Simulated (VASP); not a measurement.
# GW on CeO2, part 4 of 6

Wanted: how far GW moves the Kohn-Sham levels of CeO2. The cell is of the fluorite type, one of the forms listed for this formula. The start is a cell from a database of measured crystal structures.

VASP 6.6.1, plane waves and PAW; the level of theory is named at each step.

So far. Step 2 (Ground state): The cell has a gap of 2.70 eV on mesh and path and a pressure of +6.6 GPa, which holds the misfit of the given cell and coordinates with this functional, and any error of cutoff, mesh and data sets. Spin-orbit coupling is left out, which can shift or reorder these edges. Step 3 (Empty bands, functional PBE, Hubbard Ce: shell: f, U: 7): WAVECAR now holds 256 bands for 24 electrons.

## 4. evGW0 (continued)

Level of this step: evGW0 on PBE+U, spin-polarised from a ferromagnetic start (one magnetic atom a cell); plane waves and PAW (Ce_GW, O_GW) (VASP).

Parts of OUTCAR (step 4):

```text
The static configuration has the point symmetry O_h .

 Found     16 irreducible k-points:

   k-points           NKPTS =     16   k-points in BZ     NKDIM =    216   number of bands    NBANDS=    256

   NELECT =      24.0000    total number of electrons

 E-fermi :   7.0769

 QP shifts <psi_nk| G(iteration)W_0 |psi_nk>: iteration 1
 for sc-GW calculations column KS-energies equals QP-energies in previous step
 and V_xc(KS)=  KS-energies - (<T + V_ion + V_H > + <T+V_H+V_ion>^1  + <V_x>^1)
 spin component 1
 k-point   1 :       0.0000    0.0000    0.0000
  band No.  KS-energies  QP-energies   sigma(KS)   V_xc(KS)     V^pw_x(r,r')   Z            occupation Imag(sigma)
    ...
      9       1.6730       1.0350     -17.5090     -16.6161     -22.6733       0.7146       1.0000       0.5939
     10       5.3335       4.8289     -19.1078     -18.4013     -22.6641       0.7141       1.0000       0.1978
     11       5.3335       4.8289     -19.1078     -18.4013     -22.6641       0.7141       1.0000       0.1978
     12       5.3335       4.8289     -19.1078     -18.4013     -22.6641       0.7141       1.0000       0.1978
     13       8.6895       9.7897     -13.3398     -15.1890      -3.7836       0.5950       0.0000      -0.5238
     14       9.0770       9.8224     -12.9084     -14.2043      -2.2538       0.5752       0.0000      -0.6143
     15       9.0770       9.8224     -12.9084     -14.2043      -2.2538       0.5752       0.0000      -0.6143
     16       9.0770       9.8224     -12.9084     -14.2043      -2.2538       0.5752       0.0000      -0.6143
    ...

 k-point   2 :       0.1667    0.0000    0.0000
  band No.  KS-energies  QP-energies   sigma(KS)   V_xc(KS)     V^pw_x(r,r')   Z            occupation Imag(sigma)
    ...
      9       2.3787       1.7635     -17.8943     -17.0273     -22.7936       0.7095       1.0000       0.4751
     10       5.0279       4.4943     -18.9313     -18.1854     -22.7289       0.7154       1.0000       0.2202
     11       5.1718       4.6461     -18.9351     -18.2027     -22.5967       0.7177       1.0000       0.2083
     12       5.1718       4.6461     -18.9351     -18.2027     -22.5967       0.7177       1.0000       0.2083
     13       8.7153       9.8037     -13.3786     -15.2110      -3.8848       0.5940       0.0000      -0.5228
     14       9.0245       9.7777     -12.8940     -14.1843      -2.4374       0.5838       0.0000      -0.5954
     15       9.0245       9.7777     -12.8940     -14.1843      -2.4374       0.5838       0.0000      -0.5954
     16       9.0795       9.8221     -12.9102     -14.2062      -2.2517       0.5730       0.0000      -0.6150
    ...

 k-point   3 :       0.3333    0.0000    0.0000
  band No.  KS-energies  QP-energies   sigma(KS)   V_xc(KS)     V^pw_x(r,r')   Z            occupation Imag(sigma)
    ...
      9       3.7407       3.1596     -18.4190     -17.5994     -22.7418       0.7090       1.0000       0.3063
     10       4.6233       4.0949     -19.1856     -18.4442     -23.4790       0.7128       1.0000       0.2597
     11       5.0108       4.4783     -18.9607     -18.2179     -22.7402       0.7169       1.0000       0.2183
     12       5.0108       4.4783     -18.9607     -18.2179     -22.7402       0.7169       1.0000       0.2183
     13       8.6843       9.6432     -13.1861     -14.7771      -3.8630       0.6027       0.0000      -0.5053
     14       8.9142       9.6829     -12.8851     -14.2004      -2.5692       0.5844       0.0000      -0.5777
     15       8.9142       9.6829     -12.8851     -14.2004      -2.5692       0.5844       0.0000      -0.5777
     16       8.9985       9.8756     -13.5238     -15.0341      -3.6943       0.5807       0.0000      -0.5799
    ...

 k-point   4 :       0.5000    0.0000    0.0000
  band No.  KS-energies  QP-energies   sigma(KS)   V_xc(KS)     V^pw_x(r,r')   Z            occupation Imag(sigma)
    ...
      9       4.4392       3.8835     -18.6062     -17.8281     -22.5604       0.7141       1.0000       0.2438
     10       4.4510       3.9332     -19.4007     -18.6712     -23.9845       0.7099       1.0000       0.2809
     11       5.0437       4.5254     -19.2252     -18.5014     -23.0298       0.7161       1.0000       0.2164
     12       5.0437       4.5254     -19.2252     -18.5014     -23.0298       0.7161       1.0000       0.2164
     13       8.4920       9.3671     -12.6402     -14.0740      -3.3104       0.6103       0.0000      -0.4820
     14       8.8766       9.6599     -12.8876     -14.2183      -2.5629       0.5887       0.0000      -0.5755
     15       8.8766       9.6599     -12.8876     -14.2183      -2.5629       0.5887       0.0000      -0.5755
     16       9.0707       9.9920     -13.8152     -15.4126      -4.2159       0.5768       0.0000      -0.5826
    ...

 k-point   5 :       0.1667    0.1667    0.0000
  band No.  KS-energies  QP-energies   sigma(KS)   V_xc(KS)     V^pw_x(r,r')   Z            occupation Imag(sigma)
    ...
      9       2.4753       1.8650     -17.9562     -17.0976     -22.8603       0.7107       1.0000       0.4719
     10       4.1605       3.5392     -17.9218     -17.0547     -21.9225       0.7165       1.0000       0.2731
     11       5.4996       5.0230     -19.4098     -18.7441     -23.0111       0.7160       1.0000       0.1936
     12       5.4996       5.0230     -19.4098     -18.7441     -23.0111       0.7160       1.0000       0.1936
     13       8.7301       9.8147     -13.3994     -15.2285      -3.9216       0.5930       0.0000      -0.5236
     14       8.9736       9.7269     -12.8142     -14.0920      -2.4318       0.5895       0.0000      -0.5801
     15       9.0768       9.8243     -12.9618     -14.2579      -2.3898       0.5767       0.0000      -0.6109
     16       9.0768       9.8243     -12.9618     -14.2579      -2.3898       0.5767       0.0000      -0.6109
    ...

 QP shifts <psi_nk| G(iteration)W_0 |psi_nk>: iteration 2
 spin component 1
 k-point   1 :       0.0000    0.0000    0.0000
  band No. old QP-enery  QP-energies   sigma(KS)   T+V_ion+V_H  V^pw_x(r,r')   Z            occupation Imag(sigma)
    ...
      9       1.0350       0.8864     -17.4615      18.2891     -22.6733       0.7165       1.0000       0.6148
     10       4.8289       4.7275     -19.0470      23.7348     -22.6641       0.7184       1.0000       0.2028
     11       4.8289       4.7275     -19.0470      23.7348     -22.6641       0.7184       1.0000       0.2028
     12       4.8289       4.7275     -19.0470      23.7348     -22.6641       0.7184       1.0000       0.2028
     13       9.7897      10.1465     -13.4844      23.8785      -3.7836       0.5903       0.0000      -0.5566
     14       9.8224      10.1302     -12.9204      23.2813      -2.2538       0.5715       0.0000      -0.6125
     15       9.8224      10.1302     -12.9204      23.2813      -2.2538       0.5715       0.0000      -0.6125
     16       9.8224      10.1302     -12.9204      23.2813      -2.2538       0.5715       0.0000      -0.6125
    ...

 QP shifts <psi_nk| G(iteration)W_0 |psi_nk>: iteration 3
 spin component 1
 k-point   1 :       0.0000    0.0000    0.0000
  band No. old QP-enery  QP-energies   sigma(KS)   T+V_ion+V_H  V^pw_x(r,r')   Z            occupation Imag(sigma)
    ...
      9       0.8864       0.8515     -17.4513      18.2891     -22.6733       0.7182       1.0000       0.6203
     10       4.7275       4.7072     -19.0355      23.7348     -22.6641       0.7188       1.0000       0.2031
     11       4.7275       4.7072     -19.0355      23.7348     -22.6641       0.7188       1.0000       0.2031
     12       4.7275       4.7072     -19.0355      23.7348     -22.6641       0.7188       1.0000       0.2031
     13      10.1465      10.2748     -13.5134      23.8785      -3.7836       0.5870       0.0000      -0.5633
     14      10.1302      10.2569     -12.9298      23.2813      -2.2538       0.5725       0.0000      -0.6132
     15      10.1302      10.2569     -12.9298      23.2813      -2.2538       0.5725       0.0000      -0.6132
     16      10.1302      10.2569     -12.9298      23.2813      -2.2538       0.5725       0.0000      -0.6132
    ...

 QP shifts <psi_nk| G(iteration)W_0 |psi_nk>: iteration 4
 spin component 1
 k-point   1 :       0.0000    0.0000    0.0000
  band No. old QP-enery  QP-energies   sigma(KS)   T+V_ion+V_H  V^pw_x(r,r')   Z            occupation Imag(sigma)
    ...
      9       0.8515       0.8435     -17.4487      18.2891     -22.6733       0.7182       1.0000       0.6218
     10       4.7072       4.7038     -19.0323      23.7348     -22.6641       0.7191       1.0000       0.2031
     11       4.7072       4.7038     -19.0323      23.7348     -22.6641       0.7191       1.0000       0.2031
     12       4.7072       4.7038     -19.0323      23.7348     -22.6641       0.7191       1.0000       0.2031
     13      10.2748      10.3242     -13.5198      23.8785      -3.7836       0.5887       0.0000      -0.5646
     14      10.2569      10.3079     -12.9352      23.2813      -2.2538       0.5716       0.0000      -0.6142
     15      10.2569      10.3079     -12.9352      23.2813      -2.2538       0.5716       0.0000      -0.6142
     16      10.2569      10.3079     -12.9352      23.2813      -2.2538       0.5716       0.0000      -0.6142
    ...

[... 7 parts as in an earlier step ...]

[... 24 further parts left out ...]
```

This step gave:

```yaml
quasiparticle_gap_on_the_mesh: 4.746 eV
smallest_direct_quasiparticle_gap_on_the_mesh: 4.873 eV
gap_of_the_starting_orbitals_on_the_mesh: 2.830 eV
```

QP gap by iteration, by row:

```
iteration  gap (eV)  direct gap (eV)
        1     4.147            4.281
        2     4.559            4.687
        3     4.697            4.824
        4     4.747            4.873
```

GW takes the gap from 2.830 to 4.746 eV. The last pass still moved it by +49 meV. The mesh misses a band edge: at the starting level the path gave a gap 0.13 eV smaller. Spin-orbit coupling is left out. The value holds for 256 bands, ENCUTGW = 200 eV and this mesh, and isn't shown to be converged in them.

## 5. QPGW0

This step: QPGW0 on PBE+U, spin-polarised from a ferromagnetic start (one magnetic atom a cell); plane waves and PAW (Ce_GW, O_GW) (VASP 6.6.1).

Here the orbitals are updated too, by diagonalising a Hermitian self-energy in the bands up to NBANDSGW. The Hubbard tags are dropped, since the self-energy takes the place of U.

INCAR

```
SYSTEM = CeO2
PREC = Accurate
ENCUT = 440
ISMEAR = 0
SIGMA = 0.01
LREAL = .FALSE.
GGA = PE
NBANDS = 256
ISPIN = 2
MAGMOM = 1 0 0
LASPH = .TRUE.
LMAXMIX = 6
ALGO = QPGW0
NELMGW = 4
ENCUTGW = 200
NOMEGA = 48
PRECFOCK = Fast
NBANDSGW = 32
LWAVE = .FALSE.
LCHARG = .FALSE.
```

POSCAR

```
CeO2
1.0
    0.0000000000      2.7036500000      2.7036500000
    2.7036500000      0.0000000000      2.7036500000
    2.7036500000      2.7036500000      0.0000000000
Ce O
1 2
Direct
    0.0000000000      0.0000000000      0.0000000000
    0.2500000000      0.2500000000      0.2500000000
    0.7500000000      0.7500000000      0.7500000000
```

KPOINTS

```
Automatic mesh
0
Gamma
6 6 6
0 0 0
```

PAW data sets: Ce_GW and O_GW (PBE family, release 64).

Launch:

```console
> mpirun -np 8 vasp_std
```

The program printed:

```text
[banner, memory and clock lines left out]
running    8 mpi-ranks, on    1 nodes
[...]
|                                                                             |
|           W    W    AA    RRRRR   N    N  II  N    N   GGGG   !!!           |
|           W    W   A  A   R    R  NN   N  II  NN   N  G    G  !!!           |
|           W    W  A    A  R    R  N N  N  II  N N  N  G       !!!           |
|           W WW W  AAAAAA  RRRRR   N  N N  II  N  N N  G  GGG   !            |
|           WW  WW  A    A  R   R   N   NN  II  N   NN  G    G                |
|           W    W  A    A  R    R  N    N  II  N    N   GGGG   !!!           |
|                                                                             |
|     For optimal performance we recommend to set                             |
|       NCORE = 2 up to number-of-cores-per-socket                            |
|     NCORE specifies how many cores store one orbital (NPAR=cpu/NCORE).      |
|     This setting can greatly improve the performance of VASP for DFT.       |
|     The default, NCORE=1 might be grossly inefficient on modern             |
|     multi-core architectures or massively parallel machines. Do your [...]  |
|     Unfortunately you need to use the default for GW and RPA                |
|     calculations (for HF NCORE is supported but not extensively tested      |
|     yet).                                                                   |
|                                                                             |

|                                                                             |
|           W    W    AA    RRRRR   N    N  II  N    N   GGGG   !!!           |
|           W    W   A  A   R    R  NN   N  II  NN   N  G    G  !!!           |
|           W    W  A    A  R    R  N N  N  II  N N  N  G       !!!           |
|           W WW W  AAAAAA  RRRRR   N  N N  II  N  N N  G  GGG   !            |
|           WW  WW  A    A  R   R   N   NN  II  N   NN  G    G                |
|           W    W  A    A  R    R  N    N  II  N    N   GGGG   !!!           |
|                                                                             |
|     The default for ENCUTGWSOFT is different in this version of VASP.       |
|     please manually set ENCUTGWSOFT =200 in the INCAR file.                 |
|                                                                             |

 LDA part: xc-table for (Slater+PW92), standard interpolation
 found WAVECAR, reading the header
 POSCAR, INCAR and KPOINTS ok, starting setup
[...]
reading WAVECAR
 the WAVECAR file was read successfully
 initial charge from wavefunction
 available memory per node:     32.23 GB, setting MAXMEM to     33004

 The Fermi energy was updated, please check that it is located mid-gap
[...]
NQ=           8  operations           2
 NQ=           9  operations           4
 NQ=          10  operations           8
 NQ=          11  operations           2
 NQ=          12  operations           4
 NQ=          13  operations          16
 NQ=          14  operations           2
 NQ=          15  operations           2
 NQ=          16  operations           4
 allocating   6 responsefunctions rank=   272
 shmem allocating  48 responsefunctions rank=   272
 response function shared by NCSHMEM nodes    1
 Doing            6  frequencies on each core in blocks of           48
NQ=   1    0.0000    0.0000    0.0000,
|.........|.........|.........|.........|.........|.........|.........|.........|.........|.........|.........|.........
 performed       3054000 updates of chi_q(r,r)
 total number of BLAS operations       1638.97 Gflops
NQ=   2    0.1667    0.0000    0.0000,
|.........|.........|.........|.........|.........|.........|.........|.........|.........|.........|.........|.........
 performed       9122000 updates of chi_q(r,r)
 total number of BLAS operations       5126.01 Gflops
NQ=   3    0.3333    0.0000    0.0000,
|.........|.........|.........|.........|.........|.........|.........|.........|.........|.........|.........|.........
 performed      15190000 updates of chi_q(r,r)
 total number of BLAS operations       8307.78 Gflops
NQ=   4    0.5000    0.0000    0.0000,
|.........|.........|.........|.........|.........|.........|.........|.........|.........|.........|.........|.........
 performed      19620000 updates of chi_q(r,r)
 total number of BLAS operations      10815.56 Gflops
NQ=   5    0.1667    0.1667    0.0000,
|.........|.........|.........|.........|.........|.........|.........|.........|.........|.........|.........|.........
 performed      24935000 updates of chi_q(r,r)
 total number of BLAS operations      13824.15 Gflops
NQ=   6    0.3333    0.1667    0.0000,
|.........|.........|.........|.........|.........|.........|.........|.........|.........|.........|.........|.........
 performed      33756000 updates of chi_q(r,r)
 total number of BLAS operations      18341.26 Gflops
NQ=   7    0.5000    0.1667    0.0000,
|.........|.........|.........|.........|.........|.........|.........|.........|.........|.........|.........|.........
 performed      42577000 updates of chi_q(r,r)
 total number of BLAS operations      22787.24 Gflops
NQ=   8   -0.3333    0.1667    0.0000,
|.........|.........|.........|.........|.........|.........|.........|.........|.........|.........|.........|.........
 performed      51398000 updates of chi_q(r,r)
 total number of BLAS operations      27340.13 Gflops
NQ=   9   -0.1667    0.1667    0.0000,
|.........|.........|.........|.........|.........|.........|.........|.........|.........|.........|.........|.........
 performed      58515000 updates of chi_q(r,r)
 total number of BLAS operations      31042.56 Gflops
NQ=  10    0.3333    0.3333    0.0000,
|.........|.........|.........|.........|.........|.........|.........|.........|.........|.........|.........|.........
 performed      63830000 updates of chi_q(r,r)
 total number of BLAS operations      33615.73 Gflops
NQ=  11    0.5000    0.3333    0.0000,
|.........|.........|.........|.........|.........|.........|.........|.........|.........|.........|.........|.........
 performed      72651000 updates of chi_q(r,r)
 total number of BLAS operations      38061.71 Gflops
NQ=  12   -0.3333    0.3333    0.0000,
[key lines of the parts left out:]
E-fermi :   7.0769
```

Wall time 1.5 h (8 MPI ranks of Intel Xeon 6975P-C (Granite Rapids), shared host).

The run was cut off at its time limit.

More ranks or a longer limit would be the way on.

## A fault in the set-up: too few frequencies

One setting of the run of evGW0 on PBE+U for CeO2 with 256 bands and a gap of 4.746 eV needs a second look, although the log doesn't warn of it: the frequency grid. NOMEGA = 48 has to cover frequencies up to 310 eV, and near 10 eV its points are 1.06 eV apart. Unless CSHIFT is set, fewer frequencies also mean a wider broadening of the response, and a wide broadening shifts the quasiparticle levels.

The cure is more frequencies, with the end of the grid's dense part (OMEGAMAX) set by hand. CSHIFT is fixed as well, or the broadening would change with every grid. After a fresh ground state and empty bands, the GW step runs with these changes:

```diff
-NOMEGA = 48
+NOMEGA = 384
+MAXMEM = 1400
+OMEGAMAX = 30
+CSHIFT = 0.2
```

MAXMEM only caps each rank's memory. The series that tests it:

| run | NOMEGA | OMEGAMAX (eV) | CSHIFT (eV) | spacing near 10 eV (eV) | gap (eV) | wall time |
| --- | --- | --- | --- | --- | --- | --- |
| first run | 48 | default | default | 1.06 | 4.746 | 27 min |
| the same again | 48 | default | default | 1.06 | 4.741 | 82 min |
| test | 192 | 30 | 0.4 | 0.30 | 4.664 | 74 min |
| test | 192 | 30 | 0.2 | 0.30 | 4.620 | 35 min |
| rerun | 384 | 30 | 0.2 | 0.15 | 4.620 | 39 min |
| test | 384 | 30 | 0.1 | 0.15 | 4.606 | 39 min |

Doubling the grid from 192 to 384 points moves the gap by under 1 meV. Halving the broadening from 0.4 to 0.2 eV moves it by 43 meV, and halving it again by 14 meV. Differences are taken before rounding. The first run was on 8 MPI ranks of Intel Xeon 6975P-C (Granite Rapids), shared host. The new runs used another build of VASP 6.6.1, on 32 MPI ranks of AMD EPYC (Zen 3) in a virtual machine, shared host.

The gap goes from 4.746 to 4.620 eV. Anything else that rests on VASP's first quasiparticle levels still carries the first grid's error. The reruns keep the bands, response cutoff and k mesh of the first, so they say nothing about convergence in those.

The last of its 4 passes still moves the gap by 0.05 eV, so it hasn't reached self-consistency.

(Continued in part 5 of 6.)

[Lines on the potential files, build, host, timing and source positions are cut from VASP's logs without a mark.]

[Logs are printed without paths, hosts, clocks, repeated set-up lines and the standing remarks that a program may print on its own settings, such as how far it seeks lower states.]

[Hosts, paths, dates, database ids (printed as entryN), source tags and the programs' standing remarks are cut or masked in the printed files.]

[Pressures printed for these runs are not shown converged in the cutoff: they can be off by several GPa and have the wrong sign.]

[In band tables of VASP the shares of atoms and orbitals are scaled to a sum of 1 inside the atoms' spheres.]
